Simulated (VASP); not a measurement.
Crystal: Ce3CoBr3.

```xyz
7
Lattice="5.9065 0.0000 0.0000 0.0000 5.9065 0.0000 0.0000 0.0000 5.9065" Properties=species:S:1:pos:R:3 pbc="T T T"
Ce    2.9533    2.9533    0.0000
Ce    0.0000    2.9533    2.9533
Ce    2.9533    0.0000    2.9533
Co    2.9533    2.9533    2.9533
Br    2.9533    0.0000    0.0000
Br    0.0000    2.9533    0.0000
Br    0.0000    0.0000    2.9533
```

```yaml
Program: VASP 6.6.1
Task: relaxation of cell and atoms
Functional: PBEsol
Potentials_or_basis: VASP PAW PBE potentials, release 64 (Ce, Co, Br)
Cutoff: 600 eV
k_mesh: 3 × 3 × 3
Occupations: fermi-dirac, width 0.1 eV
Spin: no spin polarisation
```

At the start: pressure -3.4 GPa; volume 29.44 Å³/atom.

Question: Where does the relaxation end?

Answer: Over 3 steps the energy falls by 22.7 meV/atom and the volume is 27.42 Å³/atom (-6.9 %); space group Pm-3m (No. 221, to 0.1 Å) before and after.

The path:
| step | energy change (eV) | largest force (eV/Å) | pressure (GPa) | volume (Å³) |
| --- | --- | --- | --- | --- |
| 1 | 0.0000 | 0.0000 | -3.38 | 206.06 |
| 2 | -0.1449 | 0.0000 | 1.20 | 188.07 |
| 3 | -0.1588 | 0.0000 | 0.01 | 191.93 |

Final structure:
```
Ce Co Br
1.0
     5.76834    0.00000    0.00000
     0.00000    5.76834    0.00000
     0.00000    0.00000    5.76834
Ce Co Br
3 1 3
Direct
  0.50000 0.50000 0.00000
  0.00000 0.50000 0.50000
  0.50000 0.00000 0.50000
  0.50000 0.50000 0.50000
  0.50000 0.00000 0.00000
  0.00000 0.50000 0.00000
  0.00000 0.00000 0.50000
```

Caveat: the highest band isn't always empty, so the run may have too few bands; the PAW data sets were made with another functional, which shifts forces and pressure a little; the run has no spin polarisation; semilocal functionals describe open f shells poorly, which spoils levels, moments and volumes.

Time and hardware: the PBEsol cell relaxation behind this (7 atoms in its input) took 9.7 min (wall time) on one MPI rank of Intel Xeon Platinum 8488C (Sapphire Rapids). Launch command: `mpirun -np 1 vasp_std > vasp.out`. The host was shared with other jobs, which can slow a run.

Checking the settings:

The output of the VASP run above holds a warning:

```
Your highest band is occupied at some k-points! Unless you are
performing a calculation for an insulator or semiconductor, without
unoccupied bands, you have included TOO FEW BANDS!! Please increase
the parameter NBANDS in file INCAR to ensure that the highest band
is unoccupied at all k-points. It is always recommended to include
a few unoccupied bands to accelerate the convergence of
molecular-dynamics runs (even for insulators or semiconductors),
since the presence of unoccupied bands improves wavefunction
prediction and helps to suppress 'band-crossings'.
```

With 39 bands the highest one wasn't always empty. A run without an empty band can't tell whether further states should be occupied, and if they should, its results are off.

So the calculation was run again with this line in the INCAR, and nothing else changed:

```
NBANDS = 55
```

The warning no longer appears.

|  | first run | second run |
| --- | --- | --- |
| energy per atom, σ → 0 (eV) | -5.6133 | -5.6103 |
| relaxed volume per atom (Å³) | 27.42 | 27.49 |
| relaxed length of the first cell vector (Å) | 5.768 | 5.773 |

With the change the energy per atom rises by 0.0030 eV. As far as this setting goes, the second run's values are the better ones. The other settings and the input cell are as before, and weren't tested.

Both runs used VASP 6.6.1, the later one in a build with local bug fixes that don't change this comparison. The second took 272 s on one core of an Intel Xeon 6975P-C, on a shared host.
